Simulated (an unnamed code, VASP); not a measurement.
**Cross-check of PmTe between VASP and the unnamed code**

Wanted: the spread between two codes on one cell, functional and k mesh. The cell is invented: As first built, before any earlier steps moved the atoms or strained the cell (in the runner's words): it takes the PmS structure with some of its atoms replaced by other elements, volume scaled by an estimate. It may not be a known or stable phase. The cell is taken from a series of VASP runs on this material, whose earlier steps may have relaxed, scaled or displaced it; both programs get it as it stands. Valence electrons are named where the data sets of a main pair hold unlike numbers.

Main program and level: unnamed code; plane waves, with VASP 6.6.1 beside it; PBE.

In doubt: a part-filled 4f shell, where there is one, can sit in one of many states (step 3), so energies may not be the lowest and differences between runs may mislead; derivatives with an open 4f shell can jump between states (step 3), which bears on forces and vibrations.

### 1. Starting point

The structure is cubic, space group Fm-3m (No. 225). The conventional cell has a = 6.455 Å, b = 6.455 Å, c = 6.455 Å, α = 90.00°, β = 90.00°, γ = 90.00°. Nearest to Pm lie 6 Te at 3.23 Å. Nearest to Te lie 6 Pm at 3.23 Å. As first built, before any earlier steps moved the atoms or strained the cell (in the runner's words): sites of the PmS structure (space group 225) filled with other elements, volume scaled by an estimate. Farther neighbours and most contacts between anions are not listed.

Coordinates:

```cif
data_structure
_symmetry_space_group_name_H-M 'P 1'
_symmetry_Int_Tables_number 1
_cell_length_a 4.5644
_cell_length_b 4.5644
_cell_length_c 4.5644
_cell_angle_alpha 60.000
_cell_angle_beta 60.000
_cell_angle_gamma 60.000
_cell_volume 67.24
loop_
_atom_site_label
_atom_site_type_symbol
_atom_site_fract_x
_atom_site_fract_y
_atom_site_fract_z
_atom_site_occupancy
Pm1 Pm 0.00000 0.00000 0.00000 1
Te2 Te 0.50000 0.50000 0.50000 1
```

### 2. VASP: relaxation of cell and atoms, PBE

The relaxed volume is the usual yardstick between codes: in a stiff, nearly cubic crystal its relative difference is about their pressure difference at one cell divided by the bulk modulus.

Lines of VASP's logs that name or quote its potential files are left out.

INCAR reads:

```
SYSTEM = PmTe
PREC = Accurate
ENCUT = 450
EDIFF = 1E-06
NELM = 100
ISMEAR = -1
SIGMA = 0.05
LREAL = .FALSE.
ALGO = Normal
GGA = PE
ISPIN = 2
MAGMOM = 4 0
LMAXMIX = 6
LORBIT = 11
LWAVE = .FALSE.
LCHARG = .FALSE.
KPAR = 4
IBRION = 2
NSW = 60
ISIF = 3
EDIFFG = -0.01
```

POSCAR reads:

```
PmTe
1.0
    0.0000000000      3.2275217430      3.2275217430
    3.2275217430      0.0000000000      3.2275217430
    3.2275217430      3.2275217430      0.0000000000
Pm Te
1 1
Direct
    0.0000000000      0.0000000000      0.0000000000
    0.5000000000      0.5000000000      0.5000000000
```

KPOINTS reads:

```
Automatic mesh
0
Gamma
6 6 6
0 0 0
```

Potentials, in the order of the species: Pm and Te (PBE family, release 64).

On the command line:

```bash
mpirun -np 4 vasp_std
```

Numbers of over 12 decimals in the logs are rounded to 6 here.

What it wrote:

```text
[banner, memory and clock lines left out]
running    4 mpi-ranks, on    1 nodes
 distrk:  each k-point on    1 cores,    4 groups
 distr:  one band on    1 cores,    1 groups

 POSCAR found type information on POSCAR PmTe
 POSCAR found :  2 types and       2 ions
 LDA part: xc-table for (Slater+PW92), standard interpolation
 POSCAR, INCAR and KPOINTS ok, starting setup
 FFT: planning ... GRIDC
 FFT: planning ... GRID_SOFT
 FFT: planning ... GRID
 WAVECAR not read
 entering main loop
       N       E                     dE             d eps       ncg     rms          rms(c)
DAV:   1     0.162754940063E+03    0.16275E+03   -0.78667E+03  1032   0.150E+03
DAV:   2     0.743287010055E+01   -0.15532E+03   -0.14692E+03  1336   0.250E+02
DAV:   3    -0.116913539654E+02   -0.19124E+02   -0.18899E+02  1584   0.111E+02
DAV:   4    -0.124731208026E+02   -0.78177E+00   -0.77213E+00  1496   0.221E+01
DAV:   5    -0.125064052151E+02   -0.33284E-01   -0.33248E-01  1688   0.415E+00    0.281E+01
DAV:   6    -0.150900568837E+02   -0.25837E+01   -0.44707E+00  1392   0.254E+01    0.141E+01
DAV:   7    -0.143515317560E+02    0.73853E+00   -0.60391E+00  1536   0.265E+01    0.119E+01
DAV:   8    -0.140728108571E+02    0.27872E+00   -0.38542E+00  1544   0.157E+01    0.723E+00
DAV:   9    -0.140015501198E+02    0.71261E-01   -0.78163E-01  1592   0.823E+00    0.240E+00
DAV:  10    -0.140468545388E+02   -0.45304E-01   -0.15800E-01  1712   0.382E+00    0.669E-01
DAV:  11    -0.140507620187E+02   -0.39075E-02   -0.19974E-02  1448   0.155E+00    0.415E-01
DAV:  12    -0.140528885341E+02   -0.21265E-02   -0.30879E-03  1600   0.665E-01    0.220E-01
DAV:  13    -0.140537069405E+02   -0.81841E-03   -0.56997E-03  1472   0.430E-01    0.275E-01
DAV:  14    -0.140537348011E+02   -0.27861E-04   -0.58275E-04  1592   0.393E-01    0.134E-01
DAV:  15    -0.140537435612E+02   -0.87601E-05   -0.80322E-05  1688   0.914E-02    0.691E-02
DAV:  16    -0.140538401474E+02   -0.96586E-04   -0.13250E-04  1496   0.127E-01    0.190E-02
DAV:  17    -0.140538459060E+02   -0.57586E-05   -0.71791E-06  1368   0.288E-02    0.114E-02
DAV:  18    -0.140538450267E+02    0.87924E-06   -0.13085E-06   912   0.126E-02
|                                                                             |
|           W    W    AA    RRRRR   N    N  II  N    N   GGGG   !!!           |
|           W    W   A  A   R    R  NN   N  II  NN   N  G    G  !!!           |
|           W    W  A    A  R    R  N N  N  II  N N  N  G       !!!           |
|           W WW W  AAAAAA  RRRRR   N  N N  II  N  N N  G  GGG   !            |
|           WW  WW  A    A  R   R   N   NN  II  N   NN  G    G                |
|           W    W  A    A  R    R  N    N  II  N    N   GGGG   !!!           |
|                                                                             |
|     Your highest band is occupied at some k-points! Unless you are          |
|     performing a calculation for an insulator or semiconductor, without     |
|     unoccupied bands, you have included TOO FEW BANDS!! Please increase     |
|     the parameter NBANDS in file INCAR to ensure that the highest band      |
|     is unoccupied at all k-points. It is always recommended to include      |
|     a few unoccupied bands to accelerate the convergence of                 |
|     molecular-dynamics runs (even for insulators or semiconductors),        |
|     since the presence of unoccupied bands improves wavefunction            |
|     prediction and helps to suppress 'band-crossings'.                      |
|                                                                             |

   1 F= -.14053845E+02 E0= -.14008096E+02  d E =-.140538E+02  mag=     4.9146
 curvature:   0.00 expect dE= 0.000E+00 dE for cont linesearch  0.000E+00
 trial: gam= 0.00000 g(F)=  0.366E-65 g(S)=  0.255E-04 ort = 0.000E+00 (trialstep = 0.100E+01)
 search vector abs. value=  0.255E-04
 reached required accuracy - stopping structural energy minimisation
```

Parts of OUTCAR (step 2):

```text
ion  position               nearest neighbor table
   1  0.000  0.000  0.000-   2 3.23   2 3.23   2 3.23   2 3.23   2 3.23   2 3.23
   2  0.500  0.500  0.500-   1 3.23   1 3.23   1 3.23   1 3.23   1 3.23   1 3.23

  LATTYP: Found a face centered cubic cell.
 ALAT       =     6.4550434860

 Subroutine GETGRP returns: Found 48 space group operations
 (whereof 48 operations were pure point group operations)

The static configuration has the point symmetry O_h .

 Found     16 irreducible k-points:

   k-points           NKPTS =     16   k-points in BZ     NKDIM =     16   number of bands    NBANDS=     16

   dimension x,y,z NGX =    32 NGY =   32 NGZ =   32
   dimension x,y,z NGXF=    64 NGYF=   64 NGZF=   64

   ENCUT  =  450.0 eV  33.07 Ry    5.75 a.u.   7.89  7.89  7.89*2*pi/ulx,y,z

   NELECT =      21.0000    total number of electrons

 k-points in reciprocal lattice and weights: Automatic mesh
   0.00000000  0.00000000  0.00000000       0.005
   0.16666667  0.00000000  0.00000000       0.037
   0.33333333  0.00000000  0.00000000       0.037
   0.50000000  0.00000000  0.00000000       0.019
   0.16666667  0.16666667  0.00000000       0.028
   0.33333333  0.16666667  0.00000000       0.111
   0.50000000  0.16666667  0.00000000       0.111
  -0.33333333  0.16666667  0.00000000       0.111
  -0.16666667  0.16666667  0.00000000       0.056
[...]
-0.33333333  0.33333333  0.16666667       0.111
  -0.33333333  0.50000000  0.16666667       0.056

 average (electrostatic) potential at core
       1 -75.7315       2 -88.1334

 E-fermi :   6.5751

 spin component 1
 k-point     1 :       0.0000    0.0000    0.0000
  band No.  band energies     occupation
    ...
      8       4.5775      1.00000
      9       6.3645      0.98542
     10       6.3645      0.98542
     11       6.3645      0.98542
     12       6.5681      0.53511
     13       7.0225      0.00013
     14       7.0225      0.00013
     15       7.0225      0.00013
     16       7.1343      0.00001

 k-point     2 :       0.1667    0.0000    0.0000
  band No.  band energies     occupation
    ...
      8       4.1326      1.00000
      9       6.3163      0.99438
     10       6.3163      0.99438
     11       6.3658      0.98503
     12       6.4766      0.87758
     13       6.6892      0.09264
     14       6.6968      0.08066
     15       6.6968      0.08065
     16       7.5239      0.00000

 k-point     3 :       0.3333    0.0000    0.0000
  band No.  band energies     occupation
    ...
      8       3.4944      1.00000
      9       6.2673      0.99788
     10       6.2673      0.99788
     11       6.3685      0.98422
     12       6.4209      0.95626
     13       6.5840      0.45551
     14       6.5840      0.45548
     15       6.6813      0.10681
     16       8.0463      0.00000

 k-point     4 :       0.5000    0.0000    0.0000
  band No.  band energies     occupation
    ...
     10       6.2526      0.99842
     11       6.3696      0.98385
     12       6.4337      0.94415
     13       6.5618      0.56597
     14       6.5618      0.56594
     15       6.6953      0.08289
     16       9.0277      0.00000

 k-point     5 :       0.1667    0.1667    0.0000
  band No.  band energies     occupation
    ...
      8       4.3008      1.00000
      9       6.3345      0.99194
     10       6.3345      0.99194
     11       6.3345      0.99194
     12       6.3826      0.97917
     13       6.6378      0.22216
     14       6.7611      0.02368
     15       6.7611      0.02368
     16       6.8446      0.00454

 k-point     6 :       0.3333    0.1667    0.0000
  band No.  band energies     occupation
    ...
      9       6.2352      0.99889
     10       6.2849      0.99699
     11       6.3562      0.98760
     12       6.3827      0.97913
     13       6.5708      0.52128
     14       6.6425      0.20637
     15       6.6888      0.09324
     16       7.1268      0.00002

  Total        0.0187572      0.0187572      0.0187572      0.0000000      0.0000000     -0.0000000
  in kB        0.4469305      0.4469305      0.4469305      0.0000000      0.0000000     -0.0000000
  external PRESSURE =       0.4469305 kB  Pullay stress =       0.0000000 kB

  energy-cutoff  :      450.00
  volume of cell :       67.24
      direct lattice vectors                 reciprocal lattice vectors
     0.000000000  3.227521743  3.227521743    -0.154917624  0.154917624  0.154917624
     3.227521743  0.000000000  3.227521743     0.154917624 -0.154917624  0.154917624
     3.227521743  3.227521743  0.000000000     0.154917624  0.154917624 -0.154917624

 POSITION                                       TOTAL-FORCE (eV/Angst)
 -----------------------------------------------------------------------------------
      0.00000      0.00000      0.00000         0.000000      0.000000     -0.000000
      3.22752      3.22752      3.22752         0.000000      0.000000      0.000000
 -----------------------------------------------------------------------------------
    total drift:                                0.000000     -0.000000     -0.000000

  FREE ENERGIE OF THE ION-ELECTRON SYSTEM (eV)
  ---------------------------------------------------
  free  energy   TOTEN  =       -14.0538450267 eV

  energy  without entropy=      -13.9623473081  energy(sigma->0) =      -14.00809617

 reached required accuracy - stopping structural energy minimisation

 total charge
# of ion       s       p       d       f       tot
--------------------------------------------------
    1        1.998   5.545   0.347   4.532  12.422
    2        1.338   2.133   0.021   0.000   3.493
--------------------------------------------------
tot          3.337   7.679   0.368   4.532  15.915

 magnetization (x)
# of ion       s       p       d       f       tot
--------------------------------------------------
    1       -0.018   0.003   0.085   4.498   4.568
    2       -0.007  -0.063   0.012   0.000  -0.058
--------------------------------------------------
tot         -0.025  -0.060   0.096   4.498   4.510

[... 6 further parts left out ...]
```

The cell holds one magnetic atom, so no antiferromagnetic order fits into it. The k-mesh is coarse for a metal. Without U or exact exchange, f electrons of an open shell come out too delocalised. LASPH is off, so gradient terms of the non-spherical density inside the spheres are left out; for open d or f shells this can shift gaps and moments. The run keeps the 48 symmetry operations of its start, so it cannot find a distortion of lower symmetry.

### Rerun: too few bands and LASPH was left off

The log of VASP's cell relaxation in step 2 has this warning:

```text
 -----------------------------------------------------------------------------
|                                                                             |
|           W    W    AA    RRRRR   N    N  II  N    N   GGGG   !!!           |
|           W    W   A  A   R    R  NN   N  II  NN   N  G    G  !!!           |
|           W    W  A    A  R    R  N N  N  II  N N  N  G       !!!           |
|           W WW W  AAAAAA  RRRRR   N  N N  II  N  N N  G  GGG   !            |
|           WW  WW  A    A  R   R   N   NN  II  N   NN  G    G                |
|           W    W  A    A  R    R  N    N  II  N    N   GGGG   !!!           |
|                                                                             |
|     Your highest band is occupied at some k-points! Unless you are          |
|     performing a calculation for an insulator or semiconductor, without     |
|     unoccupied bands, you have included TOO FEW BANDS!! Please increase     |
|     the parameter NBANDS in file INCAR to ensure that the highest band      |
|     is unoccupied at all k-points. It is always recommended to include      |
|     a few unoccupied bands to accelerate the convergence of                 |
|     molecular-dynamics runs (even for insulators or semiconductors),        |
|     since the presence of unoccupied bands improves wavefunction            |
|     prediction and helps to suppress 'band-crossings'.                      |
|                                                                             |
 -----------------------------------------------------------------------------
```

With 16 bands, the top one's occupation isn't zero at some k points. With no empty band above it, the run can't tell whether further states should be occupied. If they should, the Fermi level and all that follows from it are off.

The input of the same run doesn't set LASPH, which is off by default. Inside the PAW spheres, exchange and correlation then miss part of what the density's non-spherical shape contributes. That usually matters most for d and f shells, such as those of Pm, and VASP doesn't warn of it.

The rerun has more bands and turns LASPH on. Changes to INCAR:

```diff
+NBANDS = 32
+LASPH = .TRUE.
```

Started by `mpirun -np 4 vasp_std`, it ends with:

```text
DAV:  15    -0.142011644041E+02   -0.62151E-05   -0.15004E-05  3368   0.200E-02    0.203E-02
DAV:  16    -0.142011679830E+02   -0.35788E-05   -0.35818E-06  2600   0.111E-02    0.765E-03
DAV:  17    -0.142011682366E+02   -0.25367E-06   -0.38056E-07  1776   0.313E-03
   1 F= -.14201168E+02 E0= -.14164104E+02  d E =-.142012E+02  mag=     4.9071
 curvature:   0.00 expect dE= 0.000E+00 dE for cont linesearch  0.000E+00
 trial: gam= 0.00000 g(F)=  0.319E-59 g(S)=  0.815E-08 ort = 0.000E+00 (trialstep = 0.100E+01)
 search vector abs. value=  0.825E-08
 reached required accuracy - stopping structural energy minimisation
```

The runs side by side:

| run | bands | LASPH | volume (Å³/atom) | lattice constant a (Å) | largest atomic moment (μB) |
| --- | --- | --- | --- | --- | --- |
| first run | 16 | off | 33.621 | 6.455 | 4.568 |
| the same again | 16 | off | 33.621 | 6.455 | 4.568 |
| test | 24 | on | 33.621 | 6.455 | 4.558 |
| rerun | 32 | on | 33.621 | 6.455 | 4.558 |

Each relaxation met its threshold at the first step and kept the given cell, so the cell itself isn't tested. The warning on the bands is gone from the rerun's log. The first run was on 4 MPI ranks of Intel Xeon 6975P-C (Granite Rapids), shared host. The new runs used another build of VASP 6.6.1, on 4 MPI ranks of AMD EPYC (Zen 3) in a virtual machine, shared host.

The largest atomic moment goes from 4.568 to 4.558 μB (-0.2 %). The other numbers above are still those of the first settings.

[end of part 1 of 2]

[Lines on the potential files, build, host, timing and source positions are cut from VASP's logs without a mark.]

[Logs are printed without paths, hosts, clocks, repeated set-up lines and the standing remarks that a program may print on its own settings, such as how far it seeks lower states.]

[Hosts, paths, dates, database ids (printed as entryN), source tags and the programs' standing remarks are cut or masked in the printed files.]

[VASP runs that did not converge can be left out without a line of their own.]
